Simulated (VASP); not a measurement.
# CdSe (F-43m) in VASP: dielectric tensor with r2SCAN

Aim: the dielectric tensor of CdSe with r2SCAN.

All numbers are computed with VASP 6.6.1; they aren't measurements. Logs are shortened: lines on timing, memory, paths and dates and some standing lists are left out, and cuts for length are marked.

## 1. The cell of the first run

It takes space group F-43m (No. 216, cubic). Conventional cell: a = 6.136 Å, b = 6.136 Å, c = 6.136 Å, α = 90.00°, β = 90.00°, γ = 90.00°. Cd (site symmetry -43m) has 4 Se at 2.66 Å within 3.5 Å. Se (site symmetry -43m) has 4 Cd at 2.66 Å within 3.5 Å.

## 2. Dielectric tensor, r2SCAN

INCAR

```
SYSTEM = CdSe
PREC     = Accurate       ! precision mode
ENCUT    = 520            ! plane-wave cutoff, eV
EDIFF    = 1E-8           ! SCF threshold, eV
ISMEAR   = 0              ! smearing method
SIGMA    = 0.01           ! smearing width, eV
LREAL    = .False.        ! projectors in reciprocal space
LASPH    = .True.         ! aspherical terms in the spheres
NELM     = 80             ! most SCF steps
ALGO     = Normal         ! electronic algorithm
ISIF     = 2              ! what is computed and relaxed
LWAVE    = .False.        ! write WAVECAR
LCHARG   = .False.        ! write CHGCAR
METAGGA  = R2SCAN         ! meta-GGA
LMIXTAU  = .True.       
LCALCEPS = .True.
```

KPOINTS

```
Automatic mesh
0
Gamma
  6 6 6
  0 0 0
```

POSCAR

```
CdSe
1.0
    0.0000000000      3.0678016992      3.0678016992
    3.0678016992      0.0000000000      3.0678016992
    3.0678016992      3.0678016992      0.0000000000
Cd Se
1 1
Direct
    0.0000000000      0.0000000000      0.0000000000
    0.7500000000      0.7500000000      0.7500000000
```

Potentials or basis: VASP PAW PBE potentials, release 64 (Cd, Se).

Started as:

```
$ cat potpaw_PBE.64/Cd/POTCAR potpaw_PBE.64/Se/POTCAR > POTCAR
$ mpirun -np 1 vasp_std > vasp.out
```

OUTCAR:

```text
SYSTEM = CdSe
   PREC = Accurate
   ENCUT = 520
   EDIFF = 1E-8
   ISMEAR = 0
   LREAL = .False.
   LASPH = .True.
   NELM = 80
   ISIF = 2
   METAGGA = R2SCAN

 ion  position               nearest neighbor table
   1  0.000  0.000  0.000-   2 2.66   2 2.66   2 2.66   2 2.66
   2  0.750  0.750  0.750-   1 2.66   1 2.66   1 2.66   1 2.66

  LATTYP: Found a face centered cubic cell.
 ALAT       =     6.1356033984

  Lattice vectors:

 A1 = (   0.0000000000,   3.0678016992,   3.0678016992)
 A2 = (   3.0678016992,   0.0000000000,   3.0678016992)
 A3 = (   3.0678016992,   3.0678016992,   0.0000000000)

Analysis of symmetry for initial positions (statically):
=====================================================================
 Subroutine PRICEL returns:
 Original cell was already a primitive cell.

 Routine SETGRP: Setting up the symmetry group for a
 face centered cubic supercell.

 Subroutine GETGRP returns: Found 24 space group operations
 (whereof 24 operations were pure point group operations)
 out of a pool of 48 trial point group operations.

The static configuration has the point symmetry T_d .

Analysis of symmetry for dynamics (positions and initial velocities):
=====================================================================
 Subroutine PRICEL returns:
 Original cell was already a primitive cell.

 Routine SETGRP: Setting up the symmetry group for a
 face centered cubic supercell.

 Subroutine GETGRP returns: Found 24 space group operations
 (whereof 24 operations were pure point group operations)
 out of a pool of 48 trial point group operations.

The dynamic configuration has the point symmetry T_d .

 Subroutine INISYM returns: Found 24 space group operations
 (whereof 24 operations are pure point group operations),
 and found     1 'primitive' translations

----------------------------------------------------------------------------------------

                                     Primitive cell

  volume of cell :      57.7447

  direct lattice vectors                    reciprocal lattice vectors
     0.000000000  3.067801699  3.067801699    -0.162983155  0.162983155  0.162983155
     3.067801699  0.000000000  3.067801699     0.162983155 -0.162983155  0.162983155
     3.067801699  3.067801699  0.000000000     0.162983155  0.162983155 -0.162983155

  length of vectors
     4.338526770  4.338526770  4.338526770     0.282295105  0.282295105  0.282295105

  position of ions in fractional coordinates (direct lattice)
     0.000000000  0.000000000  0.000000000
     0.750000000  0.750000000  0.750000000

  ion indices of the primitive-cell ions
   primitive index   ion index
                 1           1
                 2           2

----------------------------------------------------------------------------------------

 KPOINTS: Automatic mesh

Automatic generation of k-mesh.
 Grid dimensions read from file:
 generate k-points for:    6    6    6

 Generating k-lattice:

  Cartesian coordinates                     Fractional coordinates (reciprocal lattice)
    -0.027163859  0.027163859  0.027163859     0.166666667  0.000000000  0.000000000
     0.027163859 -0.027163859  0.027163859     0.000000000  0.166666667  0.000000000
     0.027163859  0.027163859 -0.027163859     0.000000000  0.000000000  0.166666667

  Length of vectors
     0.047049184  0.047049184  0.047049184

  Shift w.r.t. Gamma in fractional coordinates (k-lattice)
     0.000000000  0.000000000  0.000000000

 Subroutine IBZKPT returns following result:
 ===========================================

 Found     16 irreducible k-points:

 Following reciprocal coordinates:
            Coordinates               Weight
  0.000000  0.000000  0.000000      1.000000
  0.166667  0.000000  0.000000      8.000000
  0.333333  0.000000  0.000000      8.000000
  0.500000  0.000000  0.000000      4.000000
  0.166667  0.166667  0.000000      6.000000
  0.333333  0.166667  0.000000     24.000000
[... 8 lines left out ...]
 -0.333333  0.333333  0.166667     24.000000
 -0.333333  0.500000  0.166667     12.000000
   k-points           NKPTS =     16   k-points in BZ     NKDIM =     16   number of bands    NBANDS=     13
   number of dos      NEDOS =    301   number of ions     NIONS =      2
   total plane-waves  NPLWV =  32768
   dimension x,y,z NGX =    32 NGY =   32 NGZ =   32
   dimension x,y,z NGXF=    64 NGYF=   64 NGZF=   64
   ions per type =               1   1
   NGX,Y,Z   is equivalent  to a cutoff of  12.26, 12.26, 12.26 a.u.
   NGXF,Y,Z  is equivalent  to a cutoff of  24.52, 24.52, 24.52 a.u.
 SYSTEM =  CdSe
   PREC   = accura    normal or accurate (medium, high low for compatibility)
   ISTART =      0    job   : 0-new  1-cont  2-samecut
   ICHARG =      2    charge: 1-file 2-atom 10-const
   ISPIN  =      1    spin polarized calculation?
   LNONCOLLINEAR =      F non collinear calculations
   LSORBIT =      F    spin-orbit coupling
   LASPH  =      T    aspherical Exc in radial PAW
   ENCUT  =  520.0 eV  38.22 Ry    6.18 a.u.   8.07  8.07  8.07*2*pi/ulx,y,z
   NELM   =     80;   NELMIN=  2; NELMDL= -5     # of ELM steps
   EDIFF  = 0.1E-07   stopping-criterion for ELM
   LREAL  =      F    real-space projection
   EDIFFG = 0.1E-06   stopping-criterion for IOM
   NSW    =      0    number of steps for IOM
   IBRION =     -1    ionic relax: 0-MD 1-quasi-New 2-CG
   NFREE  =      0    steps in history (QN), initial steepest desc. (CG)
   ISIF   =      2    stress and relaxation
   ISYM   =      2    0-nonsym 1-usesym 2-fastsym
   POTIM  = 0.5000    time-step for ionic-motion
   TEBEG  =    0.0;   TEEND  =   0.0 temperature during run
   PSTRESS=    0.0 pullay stress
   NELECT =      18.0000    total number of electrons
   NUPDOWN=      -1.0000    fix difference up-down
   EMIN   =  10.00;   EMAX   =-10.00  energy-range for DOS
   EFERMI =   0.00;   METHOD = LEGACY
   ISMEAR =     0;   SIGMA  =   0.01  broadening in eV -4-tet -1-fermi 0-gaus
   EFERMI_NEDOS =   21; number of points for ismear=-14 and -15
   IALGO  =     38    algorithm
   IMIX   =      4    mixing-type and parameters
     AMIX     =   0.40;   BMIX     =  1.00
     AMIX_MAG =   1.60;   BMIX_MAG =  1.00
  volume/ion in A,a.u.               =      28.87       194.84
  Fermi-wavevector in a.u.,A,eV,Ry     =   1.110014  2.097622 16.764155  1.232131
  Thomas-Fermi vector in A             =   2.246560
   LORBIT       =      0    0 simple, 1 ext, 2 COOP (PROOUT), +10 PAW based schemes
   METAGGA = R2SCAN    functional components
   LHFCALC =     F    Hartree Fock is set to
   AEXX    =    0.0000 exact exchange contribution
   IVDW    =     0    specifies the selected vdW correction
   LEPSILON=     F    determine dielectric tensor
   LRPA    =     F    only Hartree local field effects (RPA)
   LRPA       =     F
 non-spin polarized calculation
 Gauss-broadening in eV      SIGMA  =   0.01
  energy-cutoff  :      520.00
  volume of cell :       57.74
 maximum number of plane-waves:      1588
   NGX = 17   NGY = 17   NGZ = 17

 Total electronic dipole moment: p[elc]=(    -0.01362    -0.01362    -0.01362 ) |e| Angst

 number of electron      18.0000008 magnetization

 Free energy of the ion-electron system (eV)
  ---------------------------------------------------
  ext. energy  EPLUGINS =         0.00000000
  ---------------------------------------------------
  free energy    TOTEN  =       -35.91294062 eV

  energy without entropy =      -35.91294062  energy(sigma->0) =      -35.91294062

 E-fermi :   0.4828     XC(G=0):  -9.3022

 val. band max:        0.4409525602   @ k =   0.0000   0.0000   0.0000
 cond. band min:   10000.0000000000   @ k =   0.0000   0.0000   0.0000
 fundamental gap:   9999.5590474398
 Fermi energy:         0.4827840799

 k-point     1 :       0.0000    0.0000    0.0000
  band No.  band energies     occupation
      1     -12.4303      2.00000
      2      -7.6452      2.00000
      3      -7.6446      2.00000
      4      -7.6440      2.00000
      5      -7.2722      2.00000
      6      -7.2722      2.00000
      7       0.4401      2.00000
      8       0.4407      2.00000
      9       0.4410      2.00000
     10   10000.0000      0.00000
     11   10000.0000      0.00000
     12   10000.0000      0.00000
     13   10000.0000      0.00000

 k-point     2 :       0.1667    0.0000    0.0000
  band No.  band energies     occupation
      1     -12.3421      2.00000
      2      -7.6169      2.00000
      3      -7.6163      2.00000
      4      -7.5524      2.00000
      5      -7.2727      2.00000
      6      -7.2726      2.00000
      7      -1.1619      2.00000
      8       0.2400      2.00000
      9       0.2403      2.00000
     10   10000.0000      0.00000
     11   10000.0000      0.00000
     12   10000.0000      0.00000
     13   10000.0000      0.00000

 k-point     3 :       0.3333    0.0000    0.0000
  band No.  band energies     occupation
      1     -12.1631      2.00000
      2      -7.5692      2.00000
      3      -7.5688      2.00000
      4      -7.2626      2.00000
      5      -7.2622      2.00000
      6      -7.2518      2.00000
      7      -2.9782      2.00000
      8      -0.1177      2.00000
      9      -0.1175      2.00000
     10   10000.0000      0.00000
     11   10000.0000      0.00000
     12   10000.0000      0.00000
     13   10000.0000      0.00000
[... 305 lines left out ...]
 k-point    23 :       0.0000    0.1667    0.1667
  band No.  band energies     occupation
      1     -12.3129      2.00000
      2      -7.5873      2.00000
      3      -7.5873      2.00000
      4      -7.5634      2.00000
      5      -7.2874      2.00000
      6      -7.2582      2.00000
      7      -1.1533      2.00000
      8      -0.0922      2.00000
      9      -0.0921      2.00000
     10   10000.0000      0.00000
     11   10000.0000      0.00000
     12   10000.0000      0.00000
     13   10000.0000      0.00000

 k-point    24 :       0.0000    0.3333    0.1667
  band No.  band energies     occupation
      1     -12.1648      2.00000
      2      -7.5529      2.00000
      3      -7.5322      2.00000
      4      -7.3790      2.00000
      5      -7.2460      2.00000
      6      -7.2452      2.00000
      7      -2.4955      2.00000
      8      -0.5570      2.00000
      9      -0.4888      2.00000
     10   10000.0000      0.00000
     11   10000.0000      0.00000
     12   10000.0000      0.00000
     13   10000.0000      0.00000

 [... further k-points ...]

------------------------ aborting loop because EDIFF is reached ----------------------------------------

            Ionic dipole moment: p[ion]=(    -9.20341    -9.20341    -9.20341 ) |e| Angst

 Total electronic dipole moment: p[elc]=(    -0.01360    -0.01360     0.00353 ) |e| Angst

 MACROSCOPIC STATIC DIELECTRIC TENSOR (including local field effects)
 ------------------------------------------------------
           6.374022     0.000000     0.000000
          -0.000000     6.374022     0.000000
          -0.000000    -0.000000     6.374022
 ------------------------------------------------------

 PIEZOELECTRIC TENSOR (including local field effects) (e Angst)
          XX          YY          ZZ          XY          YZ          ZX
  --------------------------------------------------------------------------------
  x    -0.00000     0.00000     0.00000     0.00000     2.29189    -0.00000
  y     0.00000     0.00000     0.00000    -0.00000     0.00000     2.29189
  z     0.00000     0.00000     0.00000     2.29189     0.00000    -0.00000

 PIEZOELECTRIC TENSOR (including local field effects) (C/m^2)
          XX          YY          ZZ          XY          YZ          ZX
  --------------------------------------------------------------------------------
  x    -0.00000     0.00000     0.00000     0.00000     0.63591    -0.00000
  y     0.00000     0.00000     0.00000    -0.00000     0.00000     0.63591
  z     0.00000     0.00000     0.00000     0.63591     0.00000    -0.00000

 BORN EFFECTIVE CHARGES (including local field effects) (in |e|, cummulative output)
 ---------------------------------------------------------------------------------
 ion    1
    1     2.25840     0.00000    -0.00000
    2     0.00000     2.25840    -0.00000
    3    -0.00000     0.00000     2.25840
 ion    2
    1    -2.25840    -0.00000     0.00000
    2    -0.00000    -2.25840     0.00000
    3     0.00000    -0.00000    -2.25840

  FORCE on cell =-STRESS in cart. coord.  units (eV):
  Direction    XX          YY          ZZ          XY          YZ          ZX
  --------------------------------------------------------------------------------------
  -------------------------------------------------------------------------------------
  Total        0.0713485      0.0713485      0.0713485      0.0000000      0.0000000      0.0000000
  in kB        1.9796288      1.9796288      1.9796288      0.0000000      0.0000000      0.0000000
  external PRESSURE =       1.9796288 kB  Pullay stress =       0.0000000 kB

 VOLUME and BASIS-vectors are now :
 -----------------------------------------------------------------------------
  energy-cutoff  :      520.00
  volume of cell :       57.74
      direct lattice vectors                 reciprocal lattice vectors
     0.000000000  3.067801699  3.067801699    -0.162983155  0.162983155  0.162983155
     3.067801699  0.000000000  3.067801699     0.162983155 -0.162983155  0.162983155
     3.067801699  3.067801699  0.000000000     0.162983155  0.162983155 -0.162983155

 POSITION                                       TOTAL-FORCE (eV/Angst)
 -----------------------------------------------------------------------------------
      0.00000      0.00000      0.00000        -0.000000     -0.000000     -0.000000
      4.60170      4.60170      4.60170         0.000000      0.000000      0.000000
 -----------------------------------------------------------------------------------
    total drift:                                0.000004      0.000004      0.000004

  FREE ENERGIE OF THE ION-ELECTRON SYSTEM (eV)
  ---------------------------------------------------
  free  energy   TOTEN  =       -35.9129406232 eV

  energy  without entropy=      -35.9129406232  energy(sigma->0) =      -35.91294062
```

It took 45 min on 1 thread of Intel Xeon 8259CL, shared host; peak memory 0.38 GiB.

Results:

* Band gap on the k mesh: 1.03 eV
* Electronic dielectric tensor (diagonal): 6.37
* Born charges (mean of the diagonal): Cd +2.26; Se -2.26 e

Levels at points of the mesh, in eV from the valence-band top:
```
           k point  band 7  band 8  band 9  band 10  band 11  band 12
(0.00, 0.00, 0.00)    0.00    0.00    0.00     1.03     6.47     6.47
(0.50, 0.00, 0.00)   -4.27   -0.72   -0.72     2.82     6.92     6.92
(0.50, 0.50, 0.00)   -3.97   -1.80   -1.80     3.50     4.13     9.56
```

Electronic dielectric tensor:
```
6.37 0.00 0.00
0.00 6.37 0.00
0.00 0.00 6.37
```

Born effective charge tensors (e):
atom 1, Cd
```
2.26 0.00 0.00
0.00 2.26 0.00
0.00 0.00 2.26
```
atom 2, Se
```
-2.26  0.00  0.00
 0.00 -2.26  0.00
 0.00  0.00 -2.26
```

Dipole moments of the cell (e·Å, modulo the quantum; the electronic one includes what the last applied field induces): ionic -9.203, -9.203, -9.203; electronic -0.014, -0.014, 0.004

Caveat: the PAW data sets were made with another functional, which shifts forces and pressure a little.

Where the log of VASP gives a gap of about 10000 eV, its empty bands hold a placeholder energy. The results here don't use that gap.

A field or a displacement lowers the symmetry, so a later listing in VASP's log can have more k points than the NKPTS at its start.

Refining the calculation:

There is a warning in the output of the VASP run above:

```
One or more components of EFIELD_PEAD are too large for comfort. In
all probability, you are too near to the onset of Zener tunneling.
Possible SOLUTIONS:
) Choose a smaller electric field.
) Use a less dense grid of k-points.
```

The finite field is too strong for this gap and k mesh. Near the onset of Zener tunnelling the polarised state is no longer stable, and the response needn't be linear. A weaker field also needs a tight EDIFF, as the signal shrinks with it.

The run was repeated with this line in the INCAR, and nothing else changed:

```
EFIELD_PEAD = 0.002 0.002 0.002
```

The warning no longer appears.

|  | first run | second run |
| --- | --- | --- |
| electronic dielectric constant, mean of the diagonal | 6.37 | 6.29 |
| largest Born charge in size, mean of the diagonal (e) | 2.26 | 2.25 |

With the change the dielectric constant falls by 0.08 (1.3 %). The weaker field's signal is nearer the noise of the electronic convergence, so the difference is a guide to the uncertainty rather than a correction.

Both runs used VASP 6.6.1, the later one in a build with local bug fixes that don't change this comparison. The second took 13 min on one core of an Intel Xeon 6975P-C, on a shared host.
